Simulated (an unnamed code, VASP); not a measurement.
# TiSeS in two plane-wave programs, part 2 of 2

Wanted: the spread between two codes on one cell, functional and k mesh. The cell is taken from a series of runs on this material, whose earlier steps may have relaxed, scaled, displaced or heated it; both programs get it as it stands.

VASP 6.6.1 and the unnamed code.

So far: The structure; VASP: zone-centre phonons, PBEsol, pair 1.

## (3) the unnamed code: zone-centre phonons, PBEsol, pair 1

Level of this step: the unnamed code beside VASP: Kohn-Sham DFT, plane waves, PBEsol (unnamed code).

The unnamed code runs on its PAW soft_1 files.

The same cell, functional, mesh and smearing now go to the unnamed code, which takes its cutoff from its data sets.

Contents of input.yaml:

```yaml
crystal:
  lattice:
    - [3.4099453813, 0.0, 0.0]
    - [-1.7049726907, 2.9530993257, 0.0]
    - [0.0, 0.0, 30.0]
  atoms:
    - { symbol: Ti, position: [0.0, 0.0, 0.3353131118] }
    - { symbol: S, position: [0.3333333333, 0.6666666667, 0.3801394222] }
    - { symbol: Se, position: [0.6666666667, 0.3333333333, 0.2812141327] }
  periodic: [true, true, false]
kpoints:
  mp_grid: { grid: [15, 15, 1] }
hamiltonian:
  xc: pbesol
  pseudopotentials: { kind: paw, paw: { folder: soft_1 }, xc_functional: pbe }
scf:
  occupations: { method: methfessel_paxton, width: 0.2 }
output:
  eigenvalues: true
phonons:
  method: dfpt
```

On the command line:

```bash
dft run input.yaml --threads 8 --pin off --max-ram 16384MiB --backend cpu --events-out ev --progress --plain --runs-dir out
```

Numbers of over 12 decimals in the logs are rounded to 6 here.

What it wrote:

```text
Engine: dft, x86_64-unknown-linux-gnu
Pseudopotentials: kind: paw
Pseudopotential: Ti, paw, valence charge 12, recommended cutoff 420 eV (normal), soft_1/Ti.paw
Pseudopotential: S, paw, valence charge 6, recommended cutoff 420 eV (normal), soft_1/S.paw
Pseudopotential: Se, paw, valence charge 16, recommended cutoff 420 eV (normal), soft_1/Se.paw
Functional definition: PBEsol
  exchange = pbesol_x
  correlation = pbesol_c
Crystal: 3 atoms, lattice volume = 302.097 Å³
Basis set: ecut = 420 eV, 5909 PW (Γ), exchange–correlation on 48×48×432 points (8 copies of the dense FFT grid, shifted against one another)
Bands: 21, of which v1, the nominal top of the filled ones, is band 17 counted from 1 (16 counted from 0)
Symmetry: 6 space group operations
k-points: 64 of 225 (irreducible under 2 space group operations, time reversal used)
Non-local potential: Ti, projectors of the file, l = 0: 3, l = 1: 2, l = 2: 3, l = 3: 1
Non-local potential: S, projectors of the file, l = 0: 2, l = 1: 2, l = 2: 1
Non-local potential: Se, projectors of the file, l = 0: 2, l = 1: 2, l = 2: 3, l = 3: 1
PAW form: soft (Blöchl's): semilocal exchange-correlation on the pseudo side does not see the compensation charge
PAW frozen core: Ti, regenerated for the run's functional, and the local potential with it (the file was generated under x = pbe(κ = 0.804, μ = 0.219515), c = pbe(β = 0.066725))
PAW frozen core: S, regenerated for the run's functional, and the local potential with it (the file was generated under x = pbe(κ = 0.804, μ = 0.219515), c = pbe(β = 0.066725))
PAW frozen core: Se, regenerated for the run's functional, and the local potential with it (the file was generated under x = pbe(κ = 0.804, μ = 0.219515), c = pbe(β = 0.066725))
PAW one-centre angular grid: Ti, 590 points (default); XC on 64 Gauss nodes
PAW one-centre angular grid: S, 110 points (default); XC on 64 Gauss nodes
PAW one-centre angular grid: Se, 590 points (default); XC on 64 Gauss nodes
Initial density: superposition of atomic densities (neutral atoms: chi_scale 0, normalization atom)
Initial wavefunctions: pseudopotential atomic-orbital guess
Functional: x = pbesol(κ = 0.804, μ = 0.123457), c = pbesol(β = 0.046)
SCF iter   1: F=—  HF=-8787.423794 eV  |F-HF|=—  |Δ(HF+E_count)|=         —  Δρ=2.58e-2  dr2=2.58e0  ethr=3.10e-3  ⟨swp⟩=14.7  Hψ=10983  notcnv=0
preconditioner: auto → LDOS  [insulator: Δε(μ)=0.269 eV  Ē_g=7.624 eV  σ=0.200 eV  W_gap=0.74  n_scr=18 (ndim 8)  ℏωp=8.5 eV  f_vac=0.766  D(μ)=0.39/eV (n_scr^D=4)  ε∞_Penn≈2.3  β→1.0]
SCF iter   2: F=—  HF=-8788.298512 eV  |F-HF|=—  |Δ(HF+E_count)|=   8.75e-1  S|Δr|=    0.00e0  Δρ=4.51e-2  dr2=8.35e0  ethr=3.10e-3  ⟨swp⟩=4.7  Hψ=4103  notcnv=0  defer=1  recentre
SCF iter   3: F=—  HF=-8786.782828 eV  |F-HF|=—  |Δ(HF+E_count)|=    1.52e0  S|Δr|=    0.00e0  Δρ=1.07e-2  dr2=5.14e-1  ethr=3.10e-3  ⟨swp⟩=4.4  Hψ=3742  notcnv=0
SCF iter   4: F=—  HF=-8786.715794 eV  |F-HF|=—  |Δ(HF+E_count)|=   6.70e-2  S|Δr|=    0.00e0  Δρ=2.68e-3  dr2=6.86e-2  ethr=1.51e-3  ⟨swp⟩=2.7  Hψ=2488  notcnv=0
SCF iter   5: F=—  HF=-8786.705394 eV  |F-HF|=—  |Δ(HF+E_count)|=   1.04e-2  S|Δr|=    0.00e0  Δρ=1.10e-3  dr2=7.93e-3  ethr=2.02e-4  ⟨swp⟩=2.8  Hψ=2157  notcnv=0
SCF iter   6: F=—  HF=-8786.704316 eV  |F-HF|=—  |Δ(HF+E_count)|=   1.08e-3  S|Δr|=    0.00e0  Δρ=2.68e-4  dr2=5.05e-4  ethr=2.33e-5  ⟨swp⟩=3.1  Hψ=2171  notcnv=0
SCF iter   7: F=—  HF=-8786.704277 eV  |F-HF|=—  |Δ(HF+E_count)|=   3.91e-5  S|Δr|=    0.00e0  Δρ=5.17e-5  dr2=1.09e-5  ethr=1.49e-6  ⟨swp⟩=3.0  Hψ=2344  notcnv=0
SCF iter   8: F=—  HF=-8786.704287 eV  |F-HF|=—  |Δ(HF+E_count)|=   1.02e-5  S|Δr|=    0.00e0  Δρ=1.81e-5  dr2=2.31e-6  ethr=3.20e-8  ⟨swp⟩=3.7  Hψ=2955  notcnv=0
SCF iter   9: F=—  HF=-8786.704280 eV  |F-HF|=—  |Δ(HF+E_count)|=   7.06e-6  S|Δr|=    0.00e0  Δρ=3.64e-6  dr2=5.62e-8  ethr=6.79e-9  ⟨swp⟩=2.6  Hψ=2113  notcnv=0
SCF iter  10: F=—  HF=-8786.704280 eV  |F-HF|=—  |Δ(HF+E_count)|=   2.15e-7  S|Δr|=    0.00e0  Δρ=6.33e-7  dr2=9.90e-10  ethr=1.65e-10  ⟨swp⟩=3.9  Hψ=3242  notcnv=0
SCF iter  11: F=—  HF=-8786.704280 eV  |F-HF|=—  |Δ(HF+E_count)|=   1.11e-8  S|Δr|=    0.00e0  Δρ=1.90e-7  dr2=1.00e-10  ethr=2.91e-12  ⟨swp⟩=3.2  Hψ=2994  notcnv=0
SCF iter  12: F=—  HF=-8786.704280 eV  |F-HF|=—  |Δ(HF+E_count)|=   1.18e-9  S|Δr|=    0.00e0  Δρ=4.98e-8  dr2=1.15e-11  ethr=1.00e-12  ⟨swp⟩=3.0  Hψ=2279  notcnv=0
SCF iter  13: F=-8786.704280 eV  HF=-8786.704280 eV  |F-HF|=4.73e-11  |Δ(HF+E_count)|=  5.64e-10  S|Δr|=    0.00e0  Δρ=1.30e-8  dr2=5.36e-13  ethr=1.00e-12  ⟨swp⟩=13.2  Hψ=9273  notcnv=0
SCF 1 converged in 13 iterations: F = -8786.704280 eV  dr2 = 5.36e-13
  greatest PAW one-centre occupation: 1.000 electrons in one spin orbital (limit 2), on the Se atom at site 2 (counted from 0), in its partial waves of l = 2
DFPT response loops at Γ: preconditioner auto → none (partly filled bands, converged f_vac=0.775); β = 0.50; Broyden in place of MSR1
SCF converged after 13 iterations
Stability not checked: this state was not tested for a lower state beside it, because cold or Methfessel-Paxton smearing, or corrected tetrahedra, fill the levels in a way that the test cannot read (fill_not_monotonic; see scf.lower_state_search)
Free energy (F): -8786.704280 eV
Harris-Foulkes:  -8786.704280 eV  (|F-HF|=4.73e-11)
Internal energy: -8786.705152 eV  (E = F + TS)
E sigma→0 (E₀):  -8786.704498 eV
Entropy (-TS):   0.000872 eV (0.291 meV/atom)
Fermi energy:    -5.438118 eV
--- Per-component energies (eV) ---
  E_band       = -1058.738688
  E_kinetic    = 496.335017
  E_local      = -66920.575946  (includes V_loc(G=0)·N_el)
  E_nonlocal   = -257.239297
  E_hartree    = 33155.954115
  E_xc         = -288.306165
  E_vxc        = -318.458621  (∫ρ·V_xc dr)
  E_paw        = -3694.815270  (= ΣΔE_a)
  E_vpaw       = -370.707671  (= ΣTr[D̂ρ^β])
  E_aug_tail   = -0.000429  (compensation charges beyond the density's cutoff)
  E_ewald      = 28720.733037
  E_core_change = 1.209786  (= ΣΔE_core)
  E_smearing   = 0.000872  (= −TS)
  E_closure    = -0.000000  (closes the sum)
  Σ components = -8786.704280   (vs F -8786.704280, Δ=0.00e0)
--- Band table (eV; the first three rows and the last of 64) ---
  k-point 0: bands = [... 13 lower, -8.1148, -7.1051, -4.9839, -4.9839, -4.9358, -4.9358, -4.4495, -1.7017]
  k-point 1: bands = [... 13 lower, -8.1007, -6.9410, -5.6232, -5.4074, -4.7853, -4.5289, -4.2510, -1.9633]
  k-point 2: bands = [... 13 lower, -8.0668, -6.7714, -6.4757, -5.8180, -4.8455, -4.1756, -4.0168, -2.4075]
  k-point 63: bands = [... 13 lower, -8.5493, -8.4597, -7.8293, -7.2232, -4.5884, -4.0200, -3.6678, -2.6761]
--- Phonons (Γ-DFPT): 6 representative perturbations + reference, on 64 of 225 k-points (Σ response iterations 27) ---
  k mesh reduced under 2 symmetry operations, with k and −k counted as one. Each operation leaves every solved perturbation unchanged. A smaller set is not used because it would not reduce the number of displacements times k-points to solve
  ASR residual: 5.571e-5 → 0.000e0 eV/Å²; symmetrization residual: 3.074e-5 eV/Å²
  ASR residual per site (eV/Å²): 5.57e-5 2.96e-5 2.33e-5
  Γ frequencies (cm⁻¹): 0.00 0.00 0.00 126.05 126.05 231.33 231.33 245.44 370.87
  non-analytic LO–TO correction: not included (Born effective charges unavailable; polar crystals: no LO–TO splitting at Γ)
```

It took 36 s on 8 threads of Intel Xeon Platinum 8581C at 2.10GHz (Emerald Rapids), shared host; peak memory 1.9 GiB.

## (4) Comparison

Known differences besides the potentials themselves: the unnamed code cuts the interaction across the vacuum, VASP repeats the sheet with a dipole correction (LDIPOL); the data sets hold 34 valence electrons in the unnamed code (on its PAW soft_1 files) and 24 in VASP; the cutoff is 420 eV in the unnamed code and 500 eV in VASP; the unnamed code makes its cores anew for this functional, VASP keeps those of its PBE data sets. Total energies have different zeros and are not compared.

Compared:

```
                              quantity  unnamed   VASP  difference
frequency 1 of the sorted lists (cm⁻¹)     0.0  -170.7      +170.7
```

That frequency is where the two lists differ most. Here are all the zone-centre modes by rising frequency (cm⁻¹; imaginary ones negative). Three are rigid translations and should lie at zero:

```
program                                                       modes
 unnamed    0.0, 0.0, 0.0, 126.0, 126.0, 231.3, 231.3, 245.4, 370.9
   VASP  -170.7, 0.0, 0.0, 127.0, 127.0, 231.7, 231.7, 252.3, 469.4
```

Not compared: the zone-centre modes one by one (VASP has an acoustic mode far from zero). Where the cell holds vacuum, a pressure given here is an average over it and none of the material.

## (5) the unnamed code: zone-centre phonons, PBEsol, pair 2

Second derivatives magnify differences that forces hide, and they need a tight electronic threshold.

The cell is taken from a series of runs on this material, whose earlier steps may have relaxed, scaled, displaced or heated it; both programs get it as it stands.

input.yaml, the sections that differ from step 3:

```yaml
crystal:
  lattice:
    - [3.4440448351, 0.0, 0.0]
    - [-1.7220224176, 2.9530993257, 0.0]
    - [0.0, 0.0, 30.0]
  atoms:
    - { symbol: Ti, position: [-0.0002782095, -0.000556419, 0.3353344614] }
    - { symbol: S, position: [0.3341624817, 0.6683249634, 0.3798673839] }
    - { symbol: Se, position: [0.6661157278, 0.3322314556, 0.2814648214] }
  periodic: [true, true, false]
# kpoints, hamiltonian, scf, output, phonons: as in step 3
```

What it wrote:

```text
zone centre: on kpoints.mp_grid the ground state, and the responses unless they are solved on pairs of k-points, stand on 64 of the mesh's 225 k-points, reduced under 2 symmetry operations, with k and −k counted as one. Each operation leaves every solved displacement unchanged or reverses it
[...]
Crystal: 3 atoms, lattice volume = 305.118 Å³
[...]
k-point 2: bands = [... 13 lower, -8.1533, -6.7503, -6.4661, -5.9044, -4.8547, -4.2466, -4.0395, -2.4290]
  k-point 63: bands = [... 13 lower, -8.5669, -8.4654, -7.8270, -7.2095, -4.6115, -4.0355, -3.7747, -2.6935]
[...]
ASR residual: 7.669e-5 → 0.000e0 eV/Å²; symmetrization residual: 2.800e-5 eV/Å²
  ASR residual per site (eV/Å²): 7.67e-5 4.00e-5 1.66e-5
  Γ frequencies (cm⁻¹): 0.00 0.00 0.00 126.24 127.92 230.54 232.13 244.25 366.40
[...]
[key lines of the parts left out:]
SCF converged after 13 iterations
Free energy (F): -8786.702182 eV
Fermi energy:    -5.448566 eV
```

Elapsed: 54 s, on 8 threads of Intel Xeon Platinum 8581C at 2.10GHz (Emerald Rapids), shared host; peak memory 1.9 GiB.

## (6) VASP: zone-centre phonons, PBEsol, pair 2

The same cell, functional, mesh and smearing now go to VASP, with its own data sets.

Contents of INCAR:

```
SYSTEM = TiSeS
PREC = Accurate
ENCUT = 500
EDIFF = 1E-08
NELM = 120
ISMEAR = 1
SIGMA = 0.2
LREAL = .FALSE.
ALGO = Normal
GGA = PS
NBANDS = 18
LASPH = .TRUE.
LORBIT = 11
LWAVE = .FALSE.
LCHARG = .FALSE.
ISIF = 2
LDIPOL = .TRUE.
IDIPOL = 3
DIPOL = 0.5 0.5 0.332
LVHAR = .TRUE.
IBRION = 8
GGA_COMPAT = .FALSE.
NELMDL = -8
KPAR = 2
```

Contents of POSCAR:

```
TiSeS
1.0
    3.4440448351      0.0000000000      0.0000000000
   -1.7220224176      2.9530993257      0.0000000000
    0.0000000000      0.0000000000     30.0000000000
Ti S Se
1 1 1
Direct
    0.9997217905      0.9994435810      0.3353344614
    0.3341624817      0.6683249634      0.3798673839
    0.6661157278      0.3322314556      0.2814648214
```

Contents of KPOINTS:

```
Automatic mesh
0
Gamma
15 15 1
0 0 0
```

The projector-augmented-wave data sets are Ti_sv, S and Se (PBE family, release 64).

On the command line:

```bash
mpirun -np 2 vasp_std
```

What it wrote:

```text
[banner, memory and clock lines left out]
running    2 mpi-ranks, on    1 nodes
[...]
[... a notice as in an earlier step ...]

 LDA part: xc-table for (Slater+PW92), standard interpolation
 POSCAR, INCAR and KPOINTS ok, starting setup
[...]
entering main loop
       N       E                     dE             d eps       ncg     rms          rms(c)
DAV:   1     0.172226730618E+03    0.17223E+03   -0.10468E+04  2816   0.972E+02
DAV:   2     0.293656736463E+01   -0.16929E+03   -0.16451E+03  3040   0.239E+02
DAV:   3    -0.224017605687E+02   -0.25338E+02   -0.25252E+02  4016   0.861E+01
DAV:   4    -0.234846881660E+02   -0.10829E+01   -0.10810E+01  3188   0.176E+01
[...]
DAV:  32    -0.202467687647E+02   -0.36623E-07    0.10040E-10  1798   0.102E-04    0.496E-05
DAV:  33    -0.202467687858E+02   -0.21118E-07    0.31635E-10  1578   0.784E-05    0.166E-05
DAV:  34    -0.202467687892E+02   -0.34092E-08    0.41103E-10  1494   0.362E-05
   1 F= -.20246769E+02 E0= -.20247128E+02  d E =0.107620E-02
[...]
RMM:  14    -0.742979086790E-01    0.79310E-07   -0.30801E-07  6101   0.953E-05    0.906E-06
RMM:  15    -0.742979277991E-01   -0.19120E-07    0.45569E-08  6209   0.563E-05    0.317E-06
RMM:  16    -0.742979371368E-01   -0.93377E-08   -0.67249E-08  6244   0.347E-05    0.256E-06
 first order change of Fermi-energy   0.22210E-01
 force on displaced ion       3 direction 2 :   0.000  -2.871  -0.094
 Linear response progress:
  Degree of freedom:   9/  9
       N       E                     dE             d eps       ncg     rms          rms(c)
RMM:   1    -0.152422701011E+00   -0.15242E+00   -0.13979E-01  4823   0.261E+00
RMM:   2    -0.121314037093E+00    0.31109E-01   -0.16508E-02  4605   0.644E-01    0.229E-01
RMM:   3    -0.118580749952E+00    0.27333E-02   -0.13105E-02  4637   0.453E-01    0.189E-01
RMM:   4    -0.116991191332E+00    0.15896E-02   -0.17870E-03  4334   0.299E-01    0.104E-01
[...]
RMM:  20    -0.117498830519E+00    0.39411E-06   -0.18334E-07  5711   0.766E-05    0.112E-05
RMM:  21    -0.117498641555E+00    0.18896E-06   -0.15191E-07  5681   0.551E-05    0.603E-06
RMM:  22    -0.117498635878E+00    0.56763E-08   -0.78891E-08  6054   0.343E-05    0.473E-06
 first order change of Fermi-energy  -0.60200E+00
 force on displaced ion       3 direction 3 :   0.000  -0.129  -4.150
 Linear response finished
```

From OUTCAR (step 6):

```text
  Total       -0.3953847     -0.0620351      0.0481130      0.0000000      0.0003071     -0.0000000
  in kB       -2.0761671     -0.3257467      0.2526418      0.0000000      0.0016123     -0.0000000
  external PRESSURE =      -0.7164240 kB  Pullay stress =       0.0000000 kB

 POSITION                                       TOTAL-FORCE (eV/Angst)
 -----------------------------------------------------------------------------------
      1.72202      2.95146     10.06003         0.000000     -0.000435      0.006741
     -0.00000      1.97363     11.39602        -0.000000      0.000332      0.019346
      1.72202      0.98111      8.44394        -0.000000      0.000103     -0.026087
 -----------------------------------------------------------------------------------
    total drift:                                0.000000     -0.000199     -0.000094

[... 2 further parts left out ...]
```

## (7) Comparison

What differs besides the data sets and the points named for the pairs above, as far as they apply: the data sets hold 34 valence electrons in the unnamed code (on its PAW soft_1 files) and 24 in VASP. Total energies have different zeros and are not compared.

The two programs side by side:

```
                              quantity  unnamed   VASP  difference
frequency 1 of the sorted lists (cm⁻¹)     0.0  -170.7      +170.7
```

That frequency is where the two lists differ most. Here are all the zone-centre modes by rising frequency (cm⁻¹; imaginary ones negative). Three are rigid translations and should lie at zero:

```
program                                                         modes
 unnamed      0.0, 0.0, 0.0, 126.2, 127.9, 230.5, 232.1, 244.2, 366.4
   VASP  -170.7, -0.2, -0.1, 126.8, 128.6, 230.8, 232.4, 250.7, 465.3
```

Not compared: the zone-centre modes one by one (VASP has an acoustic mode far from zero). Where the cell holds vacuum, a pressure given here is an average over it and none of the material.

## (8) Results

```yaml
difference_in_frequency_1_of_the_sorted_lists_zone_centre_phonons_pbesol_pair_1: 171 cm⁻¹
difference_in_frequency_1_of_the_sorted_lists_zone_centre_phonons_pbesol_pair_2: 171 cm⁻¹
```

**Reading.** The difference in frequency 1 of the sorted lists is 171 cm⁻¹ (zone-centre phonons, PBEsol, pair 1). The data sets hold unlike numbers of valence electrons (34 in the unnamed code and 24 in VASP), so part of the differences may come from the potentials. What causes the difference of the zone-centre phonons, PBEsol, pair 1 pair stays open here. What causes the difference of the zone-centre phonons, PBEsol, pair 2 pair stays open here. Such differences can come from data sets, numerical settings and the points named under the comparisons, not from the functional's error against experiment.

## Rerun: the dipole correction in a response run

The input of VASP's phonon run in step 6 combines linear response (IBRION = 8) with the dipole correction (LDIPOL). VASP doesn't warn of that, but in this version the combination can spoil the modes that move atoms along the normal. The modes show it: a free slab can be moved in any direction at no cost, so three of them must be zero, yet only two lie within 10 cm⁻¹ of zero.

The rerun leaves the dipole correction out. Changes to INCAR:

```diff
-LDIPOL = .TRUE.
-IDIPOL = 3
-DIPOL = 0.5 0.5 0.332
-LVHAR = .TRUE.
-KPAR = 2
+KPAR = 16
```

KPAR shares the k points among the ranks. The runs of the test:

| run | LDIPOL |
| --- | --- |
| first run | on |
| rerun | off |
| finite displacements | on |

The modes in cm⁻¹, with imaginary ones negative and each column sorted, so that a row need not be the same vibration throughout:

| no. | first run | rerun | finite displacements | unnamed code, unchanged |
| --- | --- | --- | --- | --- |
| 1 | -170.7 | -0.2 | -0.2 | 0.0 |
| 2 | -0.2 | -0.1 | -0.1 | 0.0 |
| 3 | -0.1 | -0.1 | 0.0 | 0.0 |
| 4 | 126.8 | 126.7 | 127.2 | 126.2 |
| 5 | 128.6 | 128.5 | 128.9 | 127.9 |
| 6 | 230.8 | 230.8 | 230.9 | 230.5 |
| 7 | 232.4 | 232.4 | 232.5 | 232.1 |
| 8 | 250.7 | 244.5 | 244.5 | 244.2 |
| 9 | 465.3 | 366.7 | 367.0 | 366.4 |

Finite displacements (IBRION = 6) are an independent check, and do work with the dipole correction. Row by row, the rerun and that check differ by at most 0.6 cm⁻¹. The first run was on 2 MPI ranks of Intel Xeon 6975P-C (Granite Rapids), shared host. The new runs used another build of VASP 6.6.1, on 16 MPI ranks of AMD EPYC (Zen 3) in a virtual machine, shared host.

Other runs of this study shared this setting, and were rerun too (modes are numbered from the lowest):

| run | quantity | first | rerun |
| --- | --- | --- | --- |
| PBEsol phonon run, first cell vector 3.410 Å | mode 1 (cm⁻¹) | -170.7 | -0.1 |
|  | mode 9 (cm⁻¹) | 469.4 | 371.4 |

Row by row, the first run and the rerun differ most at no. 1 (-170.7 against -0.2 cm⁻¹), no. 8 (250.7 against 244.5 cm⁻¹) and no. 9 (465.3 against 366.7 cm⁻¹). Row by row, the rerun and the unnamed code differ by at most 0.6 cm⁻¹. The new values replace the first ones. The other numbers above are still those of the first settings.

[Lines on the potential files, build, host, timing and source positions are cut from VASP's logs without a mark.]

[Logs are printed without paths, hosts, clocks, repeated set-up lines and the standing remarks that a program may print on its own settings, such as how far it seeks lower states.]

[Hosts, paths, dates, database ids (printed as entryN), source tags and the programs' standing remarks are cut or masked in the printed files.]

[VASP runs that did not converge can be left out without a line of their own.]
